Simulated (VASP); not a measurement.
The system is AlB3P4.

```
CELL_PARAMETERS angstrom
3.28459 -0.02215 -0.00611
-0.02215 3.36221 0.00487
-0.01797 0.01433 9.88791
ATOMIC_POSITIONS crystal
Al 0.03712 0.00033 0.99624
B 0.51830 0.50257 0.71711
B 0.95640 0.96571 0.50299
B 0.48270 0.51417 0.28907
P 0.95524 0.47193 0.61879
P 0.50258 0.97012 0.39417
P 0.98137 0.43569 0.15779
P 0.51381 0.97495 0.83073
```

The cell was built by a generator and needn't be a form met in nature.

```yaml
Program: VASP 6.6.1
Task: relaxation of cell and atoms
Functional: PBE
Potentials_or_basis: VASP PAW PBE potentials, release 64 (Al, B, P)
Cutoff: 520 eV
k_mesh: 7 × 7 × 3
Occupations: gaussian, width 0.15 eV
Spin: no spin polarisation
```

At the start: pressure 4.4 GPa; volume 13.65 Å³/atom.

**Question.** Where does the relaxation end?

**Answer.** Over 19 steps the energy falls by 195.2 meV/atom and the volume is 13.75 Å³/atom (+0.7 %); space group P-4m2 (No. 115, to 0.05 Å).

Step by step:
```csv
step,energy change (eV),largest force (eV/Å),pressure (GPa),volume (Å³)
1,0.0000,5.1474,4.36,109.19
2,-0.6279,2.7923,-4.06,115.07
3,-1.2577,1.0795,-2.85,112.24
4,-1.4650,0.6989,0.84,109.06
5,-1.4662,0.7692,1.18,108.81
6,-1.5261,0.3048,0.31,109.58
7,-1.5282,0.3153,0.15,109.74
8,-1.5434,0.2128,-0.28,110.12
9,-1.5440,0.2491,-0.36,110.21
10,-1.5517,0.1357,0.05,109.89
11,-1.5525,0.1514,0.23,109.75
12,-1.5558,0.1194,0.00,109.97
13,-1.5564,0.1333,-0.16,110.10
14,-1.5590,0.0964,-0.14,110.08
15,-1.5599,0.1022,-0.12,110.06
16,-1.5600,0.1063,-0.12,110.05
17,-1.5612,0.0434,0.11,109.87
18,-1.5612,0.0452,0.11,109.87
19,-1.5615,0.0286,-0.02,109.98
```

Final structure:
```xyz
8
Lattice="3.3440 -0.0003 -0.0014 -0.0008 3.3450 -0.0001 -0.0056 -0.0005 9.8321" Properties=species:S:1:pos:R:3 pbc="T T T"
Al    3.3285    3.2721    0.0061
B     1.6482    1.6039    7.1581
B     3.3166    3.2805    4.9235
B     1.6418    1.6008    2.6903
P     3.3188    1.6084    6.0400
P     1.6435    3.2749    3.8089
P     3.3145    1.6006    1.5877
P     1.6521    3.2750    8.2571
```

The PBE cell relaxation behind this (8 atoms in its input) took 2.7 min on 2 MPI ranks of Intel Xeon 6975P-C (Granite Rapids). Command: `mpirun -np 2 vasp_std > vasp.out`. The host was shared with other jobs, which can slow a run.

Checking the settings:

The output of the VASP run above holds a warning:

```
You have a (more or less) 'small supercell' and for smaller cells
it is recommended to use the reciprocal-space projection scheme!
The real-space optimization is not efficient for small cells and it
is also less accurate ...
Therefore, set LREAL=.FALSE. in the INCAR file.
```

LREAL = Auto evaluates the projectors on a real-space grid. That approximation is meant to save time in large cells, and LREAL = .FALSE. avoids its error.

So the calculation was run again with this line in the INCAR, all else as before:

```
LREAL = .FALSE.
```

The warning no longer appears.

|  | first run | second run |
| --- | --- | --- |
| relaxed volume per atom (Å³) | 13.75 | 13.75 |
| relaxed length of the first cell vector (Å) | 3.344 | 3.344 |
| relaxed length of the second cell vector (Å) | 3.345 | 3.345 |
| relaxed length of the third cell vector (Å) | 9.832 | 9.832 |

Here the values hardly move, which could only be known by checking.

Both runs used VASP 6.6.1, the later one in a build with local bug fixes. The second took 259 s on one core of an Intel Xeon 6975P-C, on a shared host.
